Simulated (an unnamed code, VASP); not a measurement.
# HfO2 in two plane-wave programs, part 2 of 2

Wanted: the spread between two codes on one cell, functional and k mesh. The cell is taken from a series of runs on this material, whose earlier steps may have relaxed, scaled, displaced or heated it; both programs get it as it stands.

VASP 6.6.1 and the unnamed code.

So far: Starting point; VASP: zone-centre phonons, PBE, pair 1.

**3. The unnamed code: zone-centre phonons, PBE, pair 1**

Level of this step: the unnamed code beside VASP: Kohn-Sham DFT, plane waves, PBE (unnamed code).

The unnamed code runs on its PAW soft_1 files.

The same cell, functional and mesh now go to the unnamed code, which takes its cutoff from its data sets.

Input file input.yaml:

```yaml
crystal:
  lattice:
    - [3.1181450886, 0.0, 0.0]
    - [-1.5590725443, 2.7544007166, 0.0]
    - [0.0, 0.0, 28.7]
  atoms:
    - { symbol: Hf, position: [0.3334853153, 0.6669706305, 0.3484320557] }
    - { symbol: O, position: [0.6665906757, 0.3331813514, 0.3888802903] }
    - { symbol: O, position: [0.6665906757, 0.3331813514, 0.3079838212] }
  periodic: [true, true, false]
kpoints:
  mp_grid: { grid: [12, 12, 1] }
hamiltonian:
  xc: pbe
  pseudopotentials: { kind: paw, paw: { folder: soft_1 } }
scf:
  occupations: { method: fixed }
output:
  eigenvalues: true
phonons:
  method: dfpt
```

Command:

```
$ dft run input.yaml --threads 4 --pin off --max-ram 16384MiB --backend cpu --events-out ev --progress --plain --runs-dir out
```

Numbers of over 12 decimals in the logs are rounded to 6 here.

The log of the run:

```text
Warning: crystal.symmetry: narrowed to the stabiliser of the run's FFT grids — unitary ops 4 → 2. A phonons.method: dfpt run fills in the rows of the dynamical matrix that it does not solve by its symmetry operations, which is exact only for operations that map its FFT grids onto themselves: filled in by any other, the frequencies could depend on the order in which like atoms are typed, or, by more than the grids' own error, on where the crystal sits among the grids' points. Excluded: 2 operations. The run can therefore solve more perturbations, solve them on more k-points, or both, and cost more. [rest of the remark cut]
Engine: dft, aarch64-unknown-linux-gnu
Pseudopotentials: kind: paw
Pseudopotential: Hf, paw, valence charge 26, recommended cutoff 420 eV (normal), soft_1/Hf.paw
Pseudopotential: O, paw, valence charge 6, recommended cutoff 420 eV (normal), soft_1/O.paw
Functional definition: PBE
  parameter kappa = 0.804
  parameter beta = 0.066725
  exchange = pbe_x(kappa = kappa, mu = beta*pi^2/3)
  correlation = pbe_c(beta = beta)
Crystal: 3 atoms, lattice volume = 246.493 Å³
Basis set: ecut = 420 eV, 4795 PW (Γ), exchange–correlation on 48×48×384 points (8 copies of the dense FFT grid, shifted against one another)
Bands: 23, of which v1, the nominal top of the filled ones, is band 19 counted from 1 (18 counted from 0)
Symmetry: 4 space group operations
k-points: 43 of 144 (irreducible under 2 space group operations, time reversal used)
Non-local potential: Hf, projectors of the file, l = 0: 3, l = 1: 2, l = 2: 2, l = 3: 3
Non-local potential: O, projectors of the file, l = 0: 2, l = 1: 2, l = 2: 1
PAW form: soft (Blöchl's): semilocal exchange-correlation on the pseudo side does not see the compensation charge
PAW one-centre angular grid: Hf, 590 points (default); XC on 64 Gauss nodes
PAW one-centre angular grid: O, 110 points (default); XC on 64 Gauss nodes
Initial density: superposition of atomic densities (neutral atoms: chi_scale 0, normalization atom)
Initial wavefunctions: pseudopotential atomic-orbital guess
Functional: x = pbe(κ = 0.804, μ = 0.219515), c = pbe(β = 0.066725)
SCF iter   1: F=—  HF=-16864.302449 eV  |F-HF|=—  |Δ(HF+E_count)|=         —  Δρ=7.49e-2  dr2=1.61e1  ethr=3.10e-3  ⟨swp⟩=7.1  Hψ=5380  notcnv=0  defer=72
preconditioner: auto → Resta (q_TF=auto, 1.998 Å⁻¹)  ε∞=1.6  [insulator: Δε(μ)=5.412 eV  Ē_g=17.644 eV  n_scr=18 (ndim 8)  ℏωp=14.2 eV  f_vac=0.806  ε∞_Penn≈1.6  vacuum switching on, ρ_ref=2.3e-2 e/Å³]
SCF iter   2: F=—  HF=-16861.568970 eV  |F-HF|=—  |Δ(HF+E_count)|=    2.73e0  Δρ=5.89e-2  dr2=6.59e0  ethr=3.10e-3  ⟨swp⟩=5.3  Hψ=3674  notcnv=0  defer=64
SCF iter   3: F=—  HF=-16860.249933 eV  |F-HF|=—  |Δ(HF+E_count)|=    1.32e0  Δρ=1.23e-2  dr2=3.35e-1  ethr=3.10e-3  ⟨swp⟩=4.5  Hψ=3030  notcnv=0  defer=76
SCF iter   4: F=—  HF=-16860.223661 eV  |F-HF|=—  |Δ(HF+E_count)|=   2.63e-2  Δρ=5.24e-3  dr2=9.91e-2  ethr=8.82e-4  ⟨swp⟩=3.8  Hψ=2564  notcnv=0  defer=84
SCF iter   5: F=—  HF=-16860.195097 eV  |F-HF|=—  |Δ(HF+E_count)|=   2.86e-2  Δρ=2.11e-3  dr2=1.93e-2  ethr=2.61e-4  ⟨swp⟩=3.1  Hψ=2247  notcnv=0  defer=86
SCF iter   6: F=—  HF=-16860.190692 eV  |F-HF|=—  |Δ(HF+E_count)|=   4.41e-3  Δρ=3.96e-4  dr2=4.49e-4  ethr=5.09e-5  ⟨swp⟩=3.3  Hψ=2048  notcnv=0  defer=86
SCF iter   7: F=—  HF=-16860.190665 eV  |F-HF|=—  |Δ(HF+E_count)|=   2.67e-5  Δρ=1.39e-4  dr2=2.88e-5  ethr=1.18e-6  ⟨swp⟩=3.3  Hψ=2415  notcnv=0  defer=86
SCF iter   8: F=—  HF=-16860.190674 eV  |F-HF|=—  |Δ(HF+E_count)|=   9.38e-6  Δρ=3.70e-5  dr2=6.21e-6  ethr=7.57e-8  ⟨swp⟩=3.5  Hψ=2418  notcnv=0  defer=86
SCF iter   9: F=—  HF=-16860.190678 eV  |F-HF|=—  |Δ(HF+E_count)|=   3.56e-6  Δρ=9.96e-6  dr2=3.11e-7  ethr=1.63e-8  ⟨swp⟩=3.3  Hψ=1942  notcnv=0  defer=86
SCF iter  10: F=—  HF=-16860.190676 eV  |F-HF|=—  |Δ(HF+E_count)|=   2.25e-6  Δρ=1.32e-6  dr2=2.43e-9  ethr=8.19e-10  ⟨swp⟩=3.6  Hψ=2498  notcnv=0  defer=80
SCF iter  11: F=—  HF=-16860.190676 eV  |F-HF|=—  |Δ(HF+E_count)|=  1.35e-10  Δρ=4.29e-7  dr2=2.53e-10  ethr=6.39e-12  ⟨swp⟩=3.9  Hψ=2766  notcnv=0  defer=80
SCF iter  12: F=-16860.190676 eV  HF=-16860.190676 eV  |F-HF|=1.53e-10  |Δ(HF+E_count)|=  6.18e-11  Δρ=9.42e-8  dr2=1.18e-11  ethr=1.00e-12  ⟨swp⟩=18.0  Hψ=9988  notcnv=0
SCF 1 converged in 12 iterations: F = -16860.190676 eV  dr2 = 1.18e-11
  greatest PAW one-centre occupation: 0.999 electrons in one spin orbital (limit 2), on the Hf atom at site 0 (counted from 0), in its partial waves of l = 0
DFPT response loops at Γ: preconditioner auto → none (the input reference at scf.mixing.eps_inf says where Resta's filter doesn't serve); β = 0.50; Broyden in place of MSR1
SCF converged after 12 iterations
Free energy (F): -16860.190676 eV
Harris-Foulkes:  -16860.190676 eV  (|F-HF|=1.53e-10)
Internal energy: -16860.190676 eV  (E = F + TS)
E sigma→0 (E₀):  -16860.190676 eV
Fermi energy:    -8.046596 eV
--- Per-component energies (eV) ---
  E_band       = -859.435773
  E_kinetic    = 739.960937
  E_local      = -102319.436568  (includes V_loc(G=0)·N_el)
  E_nonlocal   = 166.931739
  E_hartree    = 50568.210911
  E_xc         = -408.677308
  E_vxc        = -436.075496  (∫ρ·V_xc dr)
  E_paw        = -8023.486802  (= ΣΔE_a)
  E_vpaw       = -147.240197  (= ΣTr[D̂ρ^β])
  E_aug_tail   = 0.001627  (compensation charges beyond the density's cutoff)
  E_ewald      = 42416.304788
  E_smearing   = -0.000000  (= −TS)
  E_closure    = 0.000000  (closes the sum)
  Σ components = -16860.190676   (vs F -16860.190676, Δ=0.00e0)
--- Band table (eV; the first three rows and the last of 43) ---
  k-point 0: bands = [... 15 lower, -11.1258, -9.8498, -9.8119, -8.2411, -4.5950, -2.9429, -2.1958, -1.9420]
  k-point 1: bands = [... 15 lower, -11.0310, -9.9437, -9.8934, -8.1904, -4.4407, -3.1471, -1.9125, -1.8812]
  k-point 2: bands = [... 15 lower, -10.7711, -10.1680, -10.1047, -8.1100, -4.7358, -2.5646, -2.1164, -1.8104]
  k-point 42: bands = [... 15 lower, -11.0910, -10.1369, -9.8824, -8.1423, -6.0851, -2.4698, -1.3433, -0.3165]
--- Phonons (Γ-DFPT): 9 representative perturbations + reference, on 43 of 144 k-points (Σ response iterations 41) ---
  ASR residual: 7.383e-5 → 0.000e0 eV/Å²; symmetrization residual: 4.042e-6 eV/Å²
  The last average, over the group as it would stand without the narrowing to the FFT grids, took up to 2.900e-6 eV/Å² of the zone centre's force constants
  ASR residual per site (eV/Å²): 2.46e-5 7.38e-5 5.75e-5
  Γ frequencies (cm⁻¹): -213.22 -208.74 0.00 0.00 0.00 345.78 350.45 526.05 680.84
  non-analytic LO–TO correction: not included (Born effective charges unavailable; polar crystals: no LO–TO splitting at Γ)
```

Elapsed: 67 s, on 4 threads of Arm Neoverse V2, shared host; peak memory 1.1 GiB.

**4. Comparison**

Known differences besides the potentials themselves: fixed occupations in the unnamed code, narrow Gaussian smearing in VASP; the unnamed code cuts the interaction across the vacuum, VASP repeats the sheet with a dipole correction (LDIPOL); the data sets hold 38 valence electrons in the unnamed code (on its PAW soft_1 files) and 22 in VASP; the cutoff is 420 eV in the unnamed code and 600 eV in VASP. Total energies have different zeros and are not compared.

The two programs side by side:

```
                              quantity  unnamed  VASP  difference
frequency 8 of the sorted lists (cm⁻¹)   526.0  480.2       +45.8
```

That frequency is where the two lists differ most. Here are all the zone-centre modes by rising frequency (cm⁻¹; imaginary ones negative). Three are rigid translations and should lie at zero:

```
program                                                          modes
 unnamed     -213.2, -208.7, 0.0, 0.0, 0.0, 345.8, 350.4, 526.0, 680.8
   VASP  -219.9, -214.7, -42.5, -0.1, -0.1, 340.1, 344.9, 480.2, 679.6
```

Not compared: the zone-centre modes one by one (VASP has an acoustic mode far from zero). Where the cell holds vacuum, a pressure given here is an average over it and none of the material.

**5. The unnamed code: zone-centre phonons, PBE, pair 2**

Second derivatives magnify differences that forces hide, and they need a tight electronic threshold.

The cell is taken from a series of runs on this material, whose earlier steps may have relaxed, scaled, displaced or heated it; both programs get it as it stands.

input.yaml, the sections that differ from step 3:

```yaml
crystal:
  lattice:
    - [3.2116894412, 0.0, 0.0]
    - [-1.6058447206, 2.7003928594, 0.0]
    - [0.0, 0.0, 28.7]
  atoms:
    - { symbol: Hf, position: [0.3330388392, 0.6660776784, 0.3484320557] }
    - { symbol: O, position: [0.6668139137, 0.3336278274, 0.3888114223] }
    - { symbol: O, position: [0.6668139137, 0.3336278274, 0.3080526892] }
  periodic: [true, true, false]
# kpoints, hamiltonian, scf, output, phonons: as in step 3
```

The log of the run:

```text
[...]
Crystal: 3 atoms, lattice volume = 248.910 Å³
Basis set: ecut = 420 eV, 4879 PW (Γ), exchange–correlation on 48×48×384 points (8 copies of the dense FFT grid, shifted against one another)
Bands: 23, of which v1, the nominal top of the filled ones, is band 19 counted from 1 (18 counted from 0)
Symmetry: 4 space group operations
[...]
k-point 2: bands = [... 15 lower, -10.9110, -10.1654, -10.1077, -8.0514, -4.6927, -2.5441, -2.1542, -2.1067]
  k-point 42: bands = [... 15 lower, -11.0458, -10.1731, -9.7441, -8.1204, -6.0552, -2.6952, -1.3044, -0.4416]
[...]
ASR residual: 5.957e-5 → 0.000e0 eV/Å²; symmetrization residual: 4.613e-6 eV/Å²
[...]
ASR residual per site (eV/Å²): 5.96e-5 5.03e-5 5.74e-5
  Γ frequencies (cm⁻¹): -226.32 -220.89 0.00 0.00 0.00 336.68 344.71 519.84 680.05
[...]
[key lines of the parts left out:]
SCF converged after 12 iterations
Free energy (F): -16860.170431 eV
Fermi energy:    -8.000136 eV
```

Wall time 68 s (4 threads of Arm Neoverse V2, shared host); peak memory 1.2 GiB.

**6. VASP: zone-centre phonons, PBE, pair 2**

The same cell, functional and mesh now go to VASP, with its own data sets.

Input file INCAR:

```
SYSTEM = HfO2
PREC = Accurate
ENCUT = 600
EDIFF = 1E-08
NELM = 120
ISMEAR = 0
SIGMA = 0.01
LREAL = .FALSE.
ALGO = Normal
GGA = PE
NBANDS = 17
LASPH = .TRUE.
LORBIT = 11
LWAVE = .FALSE.
LCHARG = .FALSE.
ISIF = 2
LDIPOL = .TRUE.
IDIPOL = 3
DIPOL = 0.5 0.5 0.348
LVHAR = .TRUE.
IBRION = 8
GGA_COMPAT = .FALSE.
EFERMI = MIDGAP
NELMDL = -8
KPAR = 2
```

Input file POSCAR:

```
HfO2
1.0
    3.2116894412      0.0000000000      0.0000000000
   -1.6058447206      2.7003928594      0.0000000000
    0.0000000000      0.0000000000     28.7000000000
Hf O
1 2
Direct
    0.3330388392      0.6660776784      0.3484320557
    0.6668139137      0.3336278274      0.3888114222
    0.6668139137      0.3336278274      0.3080526891
```

Input file KPOINTS:

```
Automatic mesh
0
Gamma
12 12 1
0 0 0
```

Potentials, in the order of the species: Hf_pv and O (PBE family, release 64).

Command:

```
$ mpirun -np 2 vasp_std
```

The log of the run:

```text
[... set-up lines as in an earlier step ...]
 entering main loop
       N       E                     dE             d eps       ncg     rms          rms(c)
DAV:   1     0.150424152034E+03    0.15042E+03   -0.10795E+04  1814   0.107E+03
DAV:   2    -0.117504843312E+02   -0.16217E+03   -0.15588E+03  2038   0.221E+02
DAV:   3    -0.334388284481E+02   -0.21688E+02   -0.21614E+02  1789   0.846E+01
DAV:   4    -0.338399926720E+02   -0.40116E+00   -0.39950E+00  2208   0.125E+01
[...]
DAV:  27    -0.280955750304E+02   -0.54126E-07    0.52032E-12  1481   0.751E-05    0.334E-05
DAV:  28    -0.280955750474E+02   -0.17017E-07    0.38287E-10  1095   0.376E-05    0.742E-06
DAV:  29    -0.280955750566E+02   -0.91784E-08    0.40455E-10  1123   0.309E-05
   1 F= -.28095575E+02 E0= -.28095575E+02  d E =0.000000E+00
 Linear response reoptimize wavefunctions to high precision
DAV:   1    -0.280955750627E+02   -0.60988E-08    0.43482E-10  1388   0.232E-05
DAV:   2    -0.280955750627E+02    0.72760E-11    0.44254E-10   998   0.351E-06
 Linear response DOF=           6
 Linear response progress:
[...]
RMM:  13    -0.360702167777E+00   -0.19491E-07    0.31373E-09  2750   0.418E-05    0.288E-05
RMM:  14    -0.360702212895E+00   -0.45118E-07    0.14288E-08  2691   0.427E-05    0.688E-06
RMM:  15    -0.360702207224E+00    0.56706E-08    0.62611E-09  2744   0.364E-05    0.414E-06
 first order change of Fermi-energy   0.32945E+00
 force on displaced ion       2 direction 2 :  -0.000  -1.361  -0.547
 Linear response progress:
  Degree of freedom:   6/  6
       N       E                     dE             d eps       ncg     rms          rms(c)
RMM:   1    -0.414618323263E+00   -0.41462E+00    0.22935E-01  3551   0.399E+00
RMM:   2    -0.389242291093E+00    0.25376E-01   -0.12457E-02  2381   0.762E-01    0.693E-01
RMM:   3    -0.389661990265E+00   -0.41970E-03   -0.70120E-03  2207   0.453E-01    0.452E-01
RMM:   4    -0.389737259240E+00   -0.75269E-04   -0.33752E-03  2225   0.323E-01    0.280E-01
[...]
RMM:  23    -0.390159173245E+00   -0.25256E-07    0.17986E-08  2482   0.226E-05    0.392E-07
RMM:  24    -0.390159189733E+00   -0.16488E-07    0.23340E-08  2474   0.214E-05    0.127E-07
RMM:  25    -0.390159192541E+00   -0.28081E-08    0.33335E-08  2145   0.203E-05    0.118E-07
 first order change of Fermi-energy  -0.24317E+01
 force on displaced ion       2 direction 3 :   0.000  -0.606 -18.654
 Linear response finished
```

Hardware: 2 MPI ranks of Intel Xeon Platinum 8488C (Sapphire Rapids), shared host.

OUTCAR, selected parts (step 6):

```text
  Total       -3.0516486     -1.7665413     -0.4281957      0.0000000      0.0000000      0.0000000
  in kB      -19.6427691    -11.3708253     -2.7561982      0.0000000      0.0000000      0.0000000
  external PRESSURE =     -11.2565976 kB  Pullay stress =       0.0000000 kB

 POSITION                                       TOTAL-FORCE (eV/Angst)
 -----------------------------------------------------------------------------------
      0.00000      1.79867     10.00000        -0.000000      0.011360      0.000000
      1.60584      0.90093     11.15889         0.000000     -0.005680     -0.149046
      1.60584      0.90093      8.84111         0.000000     -0.005680      0.149046
 -----------------------------------------------------------------------------------
    total drift:                                0.000000      0.000034     -0.000111

[... 1 part as in an earlier step ...]

[... 1 further part left out ...]
```

**7. Differences**

What differs besides the data sets and the points named for the pairs above, as far as they apply: the data sets hold 38 valence electrons in the unnamed code (on its PAW soft_1 files) and 22 in VASP. Total energies have different zeros and are not compared.

The two programs side by side:

```
                              quantity  unnamed  VASP  difference
frequency 8 of the sorted lists (cm⁻¹)   519.8  473.9       +46.0
```

That frequency is where the two lists differ most. Here are all the zone-centre modes by rising frequency (cm⁻¹; imaginary ones negative). Three are rigid translations and should lie at zero:

```csv
program,modes
unnamed code,"-226.3, -220.9, 0.0, 0.0, 0.0, 336.7, 344.7, 519.8, 680.0"
VASP,"-233.1, -228.1, -42.2, -0.1, 0.0, 330.4, 339.0, 473.9, 678.7"
```

Not compared: the zone-centre modes one by one (VASP has an acoustic mode far from zero). Where the cell holds vacuum, a pressure given here is an average over it and none of the material.

**8. Summary of results**

| Property | Result |
| --- | --- |
| difference in frequency 8 of the sorted lists (zone-centre phonons, PBE, pair 1) | 46 cm⁻¹ |
| difference in frequency 8 of the sorted lists (zone-centre phonons, PBE, pair 2) | 46 cm⁻¹ |

The difference in frequency 8 of the sorted lists is 46 cm⁻¹ (zone-centre phonons, PBE, pair 1). The data sets hold unlike numbers of valence electrons (38 in the unnamed code and 22 in VASP), so part of the differences may come from the potentials. What causes the difference of the zone-centre phonons, PBE, pair 1 pair stays open here. What causes the difference of the zone-centre phonons, PBE, pair 2 pair stays open here. 1 further pair of this series is not shown here. How closely two codes agree says nothing of how well the functional describes the real material.

**Rerun: the dipole correction in a response run**

The input of VASP's phonon run in step 6 combines linear response (IBRION = 8) with the dipole correction (LDIPOL). VASP doesn't warn of that, but in this version the combination can spoil the modes that move atoms along the normal. The modes show it: a free slab can be moved in any direction at no cost, so three of them must be zero, yet only two lie within 10 cm⁻¹ of zero.

The rerun leaves the dipole correction out. Changes to INCAR:

```diff
-LDIPOL = .TRUE.
-IDIPOL = 3
-DIPOL = 0.5 0.5 0.348
-LVHAR = .TRUE.
-KPAR = 2
+KPAR = 8
```

KPAR shares the k points among the ranks. The runs of the test:

| run | LDIPOL |
| --- | --- |
| first run | on |
| rerun | off |
| finite displacements | on |

The modes in cm⁻¹, with imaginary ones negative and each column sorted, so that a row need not be the same vibration throughout:

| no. | first run | rerun | finite displacements | unnamed code, unchanged |
| --- | --- | --- | --- | --- |
| 1 | -233.1 | -233.1 | -233.1 | -226.3 |
| 2 | -228.1 | -227.6 | -227.4 | -220.9 |
| 3 | -42.2 | -0.1 | 0.0 | 0.0 |
| 4 | -0.1 | 0.0 | 0.0 | 0.0 |
| 5 | 0.0 | 0.1 | 0.1 | 0.0 |
| 6 | 330.4 | 330.4 | 330.5 | 336.7 |
| 7 | 339.0 | 339.0 | 339.1 | 344.7 |
| 8 | 473.9 | 511.7 | 517.3 | 519.8 |
| 9 | 678.7 | 678.2 | 678.2 | 680.0 |

Finite displacements (IBRION = 6) are an independent check, and do work with the dipole correction. Row by row, the rerun and that check differ by at most 5.7 cm⁻¹. The first run was on 2 MPI ranks of Intel Xeon Platinum 8488C (Sapphire Rapids), shared host. The new runs used another build of VASP 6.6.1, on 8 MPI ranks of AMD EPYC (Zen 4) in a virtual machine, shared host.

Other runs of this study shared this setting, and were rerun too (modes are numbered from the lowest):

| run | quantity | first | rerun |
| --- | --- | --- | --- |
| PBE phonon run, first cell vector 3.118 Å | mode 3 (cm⁻¹) | -42.5 | -0.1 |
|  | mode 8 (cm⁻¹) | 480.2 | 518.0 |

Row by row, the first run and the rerun differ most at no. 3 (-42.2 against -0.1 cm⁻¹) and no. 8 (473.9 against 511.7 cm⁻¹). Row by row, the rerun and the unnamed code differ most at no. 1 (-233.1 against -226.3 cm⁻¹) and no. 8 (511.7 against 519.8 cm⁻¹). The new values replace the first ones. The other numbers above are still those of the first settings.

[Lines on the potential files, build, host, timing and source positions are cut from VASP's logs without a mark.]

[Logs are printed without paths, hosts, clocks, repeated set-up lines and the standing remarks that a program may print on its own settings, such as how far it seeks lower states.]

[Hosts, paths, dates, database ids (printed as entryN), source tags and the programs' standing remarks are cut or masked in the printed files.]

[VASP runs that did not converge can be left out without a line of their own.]
